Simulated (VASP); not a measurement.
# Quasiparticle energies of NaCl in VASP, part 2 of 6

Aim: the quasiparticle gap of NaCl, and what it costs to get it. The cell is of the rock-salt type, one of the forms listed for this formula, which need not be the common one. The start is a cell from a database of measured crystal structures.

VASP 6.6.1, plane waves and PAW; the level of theory is named at each step.

So far, gap on the k-mesh (eV): step 3 (empty bands, functional PBE) 5.16.

The database entry behind the starting cell differs from later determinations by our own check (an axis about 0.4 % short against later determinations), so it need not match the best structure at ambient conditions.

### Step 4. evGW0

This step: evGW0 on PBE; plane waves and PAW (Na_sv_GW, Cl_GW) (VASP 6.6.1).

The lowest NBANDSGW levels in G are updated for four passes while W stays fixed, so the result depends less on the starting levels.

Input file INCAR:

```
SYSTEM = NaCl
PREC = Accurate
ENCUT = 400
ISMEAR = 0
SIGMA = 0.01
LREAL = .FALSE.
GGA = PE
NBANDS = 288
ALGO = EVGW0
NELMGW = 4
ENCUTGW = 200
NOMEGA = 48
PRECFOCK = Fast
NBANDSGW = 16
LWAVE = .FALSE.
LCHARG = .FALSE.
```

Input file POSCAR:

```
NaCl
1.0
    0.0000000000      2.8100000000      2.8100000000
    2.8100000000      0.0000000000      2.8100000000
    2.8100000000      2.8100000000      0.0000000000
Na Cl
1 1
Direct
    0.0000000000      0.0000000000      0.0000000000
    0.5000000000      0.5000000000      0.5000000000
```

Input file KPOINTS:

```
Automatic mesh
0
Gamma
6 6 6
0 0 0
```

Potentials, in the order of the species: Na_sv_GW and Cl_GW (PBE family, release 64).

On the command line:

```console
$ mpirun -np 8 vasp_std
```

The program printed:

```text
[banner, memory and clock lines left out]
running    8 mpi-ranks, on    1 nodes
 distrk:  each k-point on    8 cores,    1 groups
 distr:  one band on    1 cores,    8 groups

 POSCAR found type information on POSCAR NaCl
 POSCAR found :  2 types and       2 ions
 [... a notice as in an earlier step ...]

|                                                                             |
|           W    W    AA    RRRRR   N    N  II  N    N   GGGG   !!!           |
|           W    W   A  A   R    R  NN   N  II  NN   N  G    G  !!!           |
|           W    W  A    A  R    R  N N  N  II  N N  N  G       !!!           |
|           W WW W  AAAAAA  RRRRR   N  N N  II  N  N N  G  GGG   !            |
|           WW  WW  A    A  R   R   N   NN  II  N   NN  G    G                |
|           W    W  A    A  R    R  N    N  II  N    N   GGGG   !!!           |
|                                                                             |
|     The default for ENCUTGWSOFT is different in this version of VASP.       |
|     please manually set ENCUTGWSOFT =200 in the INCAR file.                 |
|                                                                             |

 LDA part: xc-table for (Slater+PW92), standard interpolation
 found WAVECAR, reading the header
 POSCAR, INCAR and KPOINTS ok, starting setup
 FFT: planning ... GRIDC
 FFT: planning ... GRID_SOFT
 FFT: planning ... GRID
 reading WAVECAR
 the WAVECAR file was read successfully
 initial charge from wavefunction
 available memory per node:     63.08 GB, setting MAXMEM to     64595

 The Fermi energy was updated, please check that it is located mid-gap
 values below the HOMO (VB) or above the LUMO (CB) will cause erroneous energies
 E-fermi :   1.7024

 calculate exact exchange contribution
 the WAVEDER file was read successfully
energies w=
    0.000    0.000    1.664    0.000    3.321    0.000    4.965    0.000
    6.592    0.000    8.197    0.000    9.777    0.000   11.329    0.000
   12.854    0.000   14.351    0.000   15.822    0.000   17.269    0.000
   18.695    0.000   20.103    0.000   21.497    0.000   22.882    0.000
   24.261    0.000   25.642    0.000   27.028    0.000   28.425    0.000
   29.841    0.000   31.281    0.000   32.754    0.000   34.268    0.000
   35.831    0.000   37.456    0.000   39.154    0.000   40.938    0.000
   42.825    0.000   44.835    0.000   46.989    0.000   49.317    0.000
   51.850    0.000   54.632    0.000   57.713    0.000   61.159    0.000
   65.055    0.000   69.511    0.000   74.674    0.000   80.746    0.000
   88.005    0.000   96.855    0.000  107.897    0.000  122.069    0.000
  140.918    0.000  167.189    0.000  206.268    0.000  270.355    0.000
 responsefunction array rank=     296
 LDA part: xc-table for (Slater+PW92), standard interpolation

 min. memory requirement per mpi rank    338.4 MB, per node   2706.9 MB

 allocating   6 responsefunctions rank=   296
 shmem allocating  48 responsefunctions rank=   296
 response function shared by NCSHMEM nodes    1
 Doing            6  frequencies on each core in blocks of           48
NQ=   1    0.0000    0.0000    0.0000,
|.........|.........|.........|.........|.........|.........|.........|.........
 performed       1115000 updates of chi_q(r,r)
 total number of BLAS operations        714.48 Gflops
NQ=   2    0.1667    0.0000    0.0000,
|.........|.........|.........|.........|.........|.........|.........|.........
 performed       3078000 updates of chi_q(r,r)
 total number of BLAS operations       2026.10 Gflops
NQ=   3    0.3333    0.0000    0.0000,
|.........|.........|.........|.........|.........|.........|.........|.........
 performed       5041000 updates of chi_q(r,r)
 total number of BLAS operations       3319.63 Gflops
NQ=   4    0.5000    0.0000    0.0000,
|.........|.........|.........|.........|.........|.........|.........|.........
 performed       6543000 updates of chi_q(r,r)
 total number of BLAS operations       4208.74 Gflops
NQ=   5    0.1667    0.1667    0.0000,
|.........|.........|.........|.........|.........|.........|.........|.........
 performed       8294000 updates of chi_q(r,r)
 total number of BLAS operations       5427.82 Gflops
NQ=   6    0.3333    0.1667    0.0000,
|.........|.........|.........|.........|.........|.........|.........|.........
 performed      11031000 updates of chi_q(r,r)
 total number of BLAS operations       7282.10 Gflops
NQ=   7    0.5000    0.1667    0.0000,
|.........|.........|.........|.........|.........|.........|.........|.........
 performed      13768000 updates of chi_q(r,r)
 total number of BLAS operations       8962.25 Gflops
NQ=   8   -0.3333    0.1667    0.0000,
|.........|.........|.........|.........|.........|.........|.........|.........
 performed      16505000 updates of chi_q(r,r)
 total number of BLAS operations      10728.39 Gflops
NQ=   9   -0.1667    0.1667    0.0000,
|.........|.........|.........|.........|.........|.........|.........|.........
 performed      18762000 updates of chi_q(r,r)
 total number of BLAS operations      12300.35 Gflops
NQ=  10    0.3333    0.3333    0.0000,
|.........|.........|.........|.........|.........|.........|.........|.........
 performed      20513000 updates of chi_q(r,r)
 total number of BLAS operations      13478.45 Gflops
NQ=  11    0.5000    0.3333    0.0000,
|.........|.........|.........|.........|.........|.........|.........|.........
 performed      23250000 updates of chi_q(r,r)
 total number of BLAS operations      15195.19 Gflops
NQ=  12   -0.3333    0.3333    0.0000,
|.........|.........|.........|.........|.........|.........|.........|.........
 performed      25507000 updates of chi_q(r,r)
 total number of BLAS operations      16652.11 Gflops
NQ=  13    0.5000    0.5000    0.0000,
|.........|.........|.........|.........|.........|.........|.........|.........
 performed      26898000 updates of chi_q(r,r)
 total number of BLAS operations      17562.74 Gflops
NQ=  14    0.5000    0.3333    0.1667,
|.........|.........|.........|.........|.........|.........|.........|.........
 performed      29653000 updates of chi_q(r,r)
 total number of BLAS operations      19391.21 Gflops
NQ=  15   -0.3333    0.3333    0.1667,
|.........|.........|.........|.........|.........|.........|.........|.........
 performed      32168000 updates of chi_q(r,r)
 total number of BLAS operations      20991.85 Gflops
NQ=  16   -0.3333    0.5000    0.1667,
|.........|.........|.........|.........|.........|.........|.........|.........
 performed      34425000 updates of chi_q(r,r)
 total number of BLAS operations      22428.32 Gflops
 resolving degeneracies of screened two electron integrals

[...]
total number of BLAS operations      20991.85 Gflops
NQ=  16   -0.3333    0.5000    0.1667,
|.........|.........|.........|.........|.........|.........|.........|.........
 performed      34425000 updates of chi_q(r,r)
 total number of BLAS operations      22428.32 Gflops
 resolving degeneracies of screened two electron integrals

 calculate QP shifts <psi_nk| G(iteration)W_0 |psi_nk>: iteration 2
 allocating   6 responsefunctions rank=   296
 shmem allocating  48 responsefunctions rank=   296
 response function shared by NCSHMEM nodes    1
 Doing            6  frequencies on each core in blocks of           48
NQ=   1    0.0000    0.0000    0.0000,
|.........|.........|.........|.........|.........|.........|.........|.........
 performed       1115000 updates of chi_q(r,r)
 total number of BLAS operations        714.48 Gflops
NQ=   2    0.1667    0.0000    0.0000,
|.........|.........|.........|.........|.........|.........|.........|.........
 performed       3078000 updates of chi_q(r,r)
 total number of BLAS operations       2026.10 Gflops
NQ=   3    0.3333    0.0000    0.0000,
|.........|.........|.........|.........|.........|.........|.........|.........
 performed       5041000 updates of chi_q(r,r)
 total number of BLAS operations       3319.63 Gflops
NQ=   4    0.5000    0.0000    0.0000,
|.........|.........|.........|.........|.........|.........|.........|.........
 performed       6543000 updates of chi_q(r,r)
 total number of BLAS operations       4208.74 Gflops
NQ=   5    0.1667    0.1667    0.0000,
|.........|.........|.........|.........|.........|.........|.........|.........
 performed       8294000 updates of chi_q(r,r)
 total number of BLAS operations       5427.82 Gflops
NQ=   6    0.3333    0.1667    0.0000,
|.........|.........|.........|.........|.........|.........|.........|.........
 performed      11031000 updates of chi_q(r,r)
 total number of BLAS operations       7282.10 Gflops
NQ=   7    0.5000    0.1667    0.0000,
|.........|.........|.........|.........|.........|.........|.........|.........
 performed      13768000 updates of chi_q(r,r)
 total number of BLAS operations       8962.25 Gflops
NQ=   8   -0.3333    0.1667    0.0000,
|.........|.........|.........|.........|.........|.........|.........|.........
 performed      16505000 updates of chi_q(r,r)
 total number of BLAS operations      10728.39 Gflops
NQ=   9   -0.1667    0.1667    0.0000,
|.........|.........|.........|.........|.........|.........|.........|.........
 performed      18762000 updates of chi_q(r,r)
 total number of BLAS operations      12300.35 Gflops
NQ=  10    0.3333    0.3333    0.0000,
|.........|.........|.........|.........|.........|.........|.........|.........
 performed      20513000 updates of chi_q(r,r)
 total number of BLAS operations      13478.45 Gflops
NQ=  11    0.5000    0.3333    0.0000,
|.........|.........|.........|.........|.........|.........|.........|.........
 performed      23250000 updates of chi_q(r,r)
 total number of BLAS operations      15195.19 Gflops
NQ=  12   -0.3333    0.3333    0.0000,
|.........|.........|.........|.........|.........|.........|.........|.........
 performed      25507000 updates of chi_q(r,r)
 total number of BLAS operations      16652.11 Gflops
NQ=  13    0.5000    0.5000    0.0000,
|.........|.........|.........|.........|.........|.........|.........|.........
 performed      26898000 updates of chi_q(r,r)
 total number of BLAS operations      17562.74 Gflops
NQ=  14    0.5000    0.3333    0.1667,
|.........|.........|.........|.........|.........|.........|.........|.........
 performed      29653000 updates of chi_q(r,r)
 total number of BLAS operations      19391.21 Gflops
NQ=  15   -0.3333    0.3333    0.1667,
|.........|.........|.........|.........|.........|.........|.........|.........
 performed      32168000 updates of chi_q(r,r)
 total number of BLAS operations      20991.85 Gflops
NQ=  16   -0.3333    0.5000    0.1667,
|.........|.........|.........|.........|.........|.........|.........|.........
 performed      34425000 updates of chi_q(r,r)
 total number of BLAS operations      22428.32 Gflops
 resolving degeneracies of screened two electron integrals

 calculate QP shifts <psi_nk| G(iteration)W_0 |psi_nk>: iteration 3
 allocating   6 responsefunctions rank=   296
 shmem allocating  48 responsefunctions rank=   296
 response function shared by NCSHMEM nodes    1
 Doing            6  frequencies on each core in blocks of           48
NQ=   1    0.0000    0.0000    0.0000,
|.........|.........|.........|.........|.........|.........|.........|.........
 performed       1115000 updates of chi_q(r,r)
 total number of BLAS operations        714.48 Gflops
NQ=   2    0.1667    0.0000    0.0000,
|.........|.........|.........|.........|.........|.........|.........|.........
 performed       3078000 updates of chi_q(r,r)
 total number of BLAS operations       2026.10 Gflops
NQ=   3    0.3333    0.0000    0.0000,
|.........|.........|.........|.........|.........|.........|.........|.........
 performed       5041000 updates of chi_q(r,r)
 total number of BLAS operations       3319.63 Gflops
NQ=   4    0.5000    0.0000    0.0000,
|.........|.........|.........|.........|.........|.........|.........|.........
 performed       6543000 updates of chi_q(r,r)
 total number of BLAS operations       4208.74 Gflops
NQ=   5    0.1667    0.1667    0.0000,
|.........|.........|.........|.........|.........|.........|.........|.........
 performed       8294000 updates of chi_q(r,r)
 total number of BLAS operations       5427.82 Gflops
NQ=   6    0.3333    0.1667    0.0000,
|.........|.........|.........|.........|.........|.........|.........|.........
 performed      11031000 updates of chi_q(r,r)
 total number of BLAS operations       7282.10 Gflops
NQ=   7    0.5000    0.1667    0.0000,
|.........|.........|.........|.........|.........|.........|.........|.........
 performed      13768000 updates of chi_q(r,r)
 total number of BLAS operations       8962.25 Gflops
NQ=   8   -0.3333    0.1667    0.0000,
|.........|.........|.........|.........|.........|.........|.........|.........
 performed      16505000 updates of chi_q(r,r)
 total number of BLAS operations      10728.39 Gflops
NQ=   9   -0.1667    0.1667    0.0000,
|.........|.........|.........|.........|.........|.........|.........|.........
 performed      18762000 updates of chi_q(r,r)
 total number of BLAS operations      12300.35 Gflops
NQ=  10    0.3333    0.3333    0.0000,
|.........|.........|.........|.........|.........|.........|.........|.........
 performed      20513000 updates of chi_q(r,r)
 total number of BLAS operations      13478.45 Gflops
NQ=  11    0.5000    0.3333    0.0000,
|.........|.........|.........|.........|.........|.........|.........|.........
 performed      23250000 updates of chi_q(r,r)
 total number of BLAS operations      15195.19 Gflops
NQ=  12   -0.3333    0.3333    0.0000,
|.........|.........|.........|.........|.........|.........|.........|.........
 performed      25507000 updates of chi_q(r,r)
 total number of BLAS operations      16652.11 Gflops
NQ=  13    0.5000    0.5000    0.0000,
|.........|.........|.........|.........|.........|.........|.........|.........
 performed      26898000 updates of chi_q(r,r)
 total number of BLAS operations      17562.74 Gflops
NQ=  14    0.5000    0.3333    0.1667,
|.........|.........|.........|.........|.........|.........|.........|.........
 performed      29653000 updates of chi_q(r,r)
 total number of BLAS operations      19391.21 Gflops
NQ=  15   -0.3333    0.3333    0.1667,
|.........|.........|.........|.........|.........|.........|.........|.........
 performed      32168000 updates of chi_q(r,r)
 total number of BLAS operations      20991.85 Gflops
NQ=  16   -0.3333    0.5000    0.1667,
|.........|.........|.........|.........|.........|.........|.........|.........
 performed      34425000 updates of chi_q(r,r)
 total number of BLAS operations      22428.32 Gflops
 resolving degeneracies of screened two electron integrals

 calculate QP shifts <psi_nk| G(iteration)W_0 |psi_nk>: iteration 4
 entering main loop
```

The job ended after 17 min (8 MPI ranks of Intel Xeon Platinum 8259CL at 2.50GHz (Skylake/Cascade Lake), shared host; peak memory 3.3 GiB; 2.1 h of CPU time).

### Rerun on a finer frequency grid

VASP gave no warning about it, but the frequency grid of the run of step 4 is coarse. NOMEGA = 48 has to cover frequencies up to 270 eV, and near 10 eV its points are 1.55 eV apart. A coarse grid also brings a wide broadening, because the default CSHIFT goes as OMEGAMAX/NOMEGA, and that shifts the quasiparticle levels.

The rerun takes more frequencies, sets the end of the grid's dense part (OMEGAMAX), and fixes CSHIFT so that grid and broadening can be tested one at a time. After a fresh ground state and empty bands, the GW step runs with these changes:

```diff
-NOMEGA = 48
+NOMEGA = 384
+MAXMEM = 1400
+OMEGAMAX = 30
+CSHIFT = 0.2
```

MAXMEM only caps each rank's memory. Started by `mpirun -np 16 vasp_std`, it gives these band edges in OUTCAR:

```text
 k-point   1 :       0.0000    0.0000    0.0000
  band No. old QP-enery  QP-energies   sigma(KS)   T+V_ion+V_H  V^pw_x(r,r')   Z            occupation Imag(sigma)
    ...
      8      -3.3754      -3.3862     -17.0491      13.6602     -18.8681       0.7996       2.0000       0.0217
      9       5.1835       5.1836      -7.2613      12.4450      -4.1182       0.8616       0.0000      -0.0317
```

One finer run alone wouldn't show convergence, so it is part of a series:

| run | NOMEGA | OMEGAMAX (eV) | CSHIFT (eV) | spacing near 10 eV (eV) | gap (eV) | wall time |
| --- | --- | --- | --- | --- | --- | --- |
| first run | 48 | default | default | 1.55 | 8.630 | 17 min |
| the same again | 48 | default | default | 1.55 | 8.630 | 21 min |
| test | 192 | 30 | 0.4 | 0.30 | 8.582 | 14 min |
| test | 192 | 30 | 0.2 | 0.30 | 8.569 | 15 min |
| rerun | 384 | 30 | 0.2 | 0.15 | 8.570 | 28 min |

Doubling the grid from 192 to 384 points moves the gap by 1 meV. Halving the broadening from 0.4 to 0.2 eV moves it by 13 meV. That leaves about 0.02 eV of doubt from the frequency integration. The first run was on 8 MPI ranks of Intel Xeon Platinum 8259CL at 2.50GHz (Skylake/Cascade Lake), shared host. The new runs used another build of VASP 6.6.1, on 16 MPI ranks of AMD EPYC (Zen 4) in a virtual machine, shared host.

The quasiparticle gap on this mesh is 8.57 eV, not 8.63 eV: the first grid put it 0.06 eV too high. The GW correction to the starting gap is +3.41 eV in place of +3.47 eV. Any other number above that rests on the quasiparticle levels is still that of the coarse grid. Convergence in the bands, the response cutoff and the k mesh is a separate matter, which this test doesn't settle.

(Continued in part 3 of 6.)

[Lines on the potential files, build, host, timing and source positions are cut from VASP's logs without a mark.]

[Logs are printed without paths, hosts, clocks, repeated set-up lines and the standing remarks that a program may print on its own settings, such as how far it seeks lower states.]

[Hosts, paths, dates, database ids (printed as entryN), source tags and the programs' standing remarks are cut or masked in the printed files.]

[Pressures printed for these runs are not shown converged in the cutoff: they can be off by several GPa and have the wrong sign.]

[In band tables of VASP the shares of atoms and orbitals are scaled to a sum of 1 inside the atoms' spheres.]
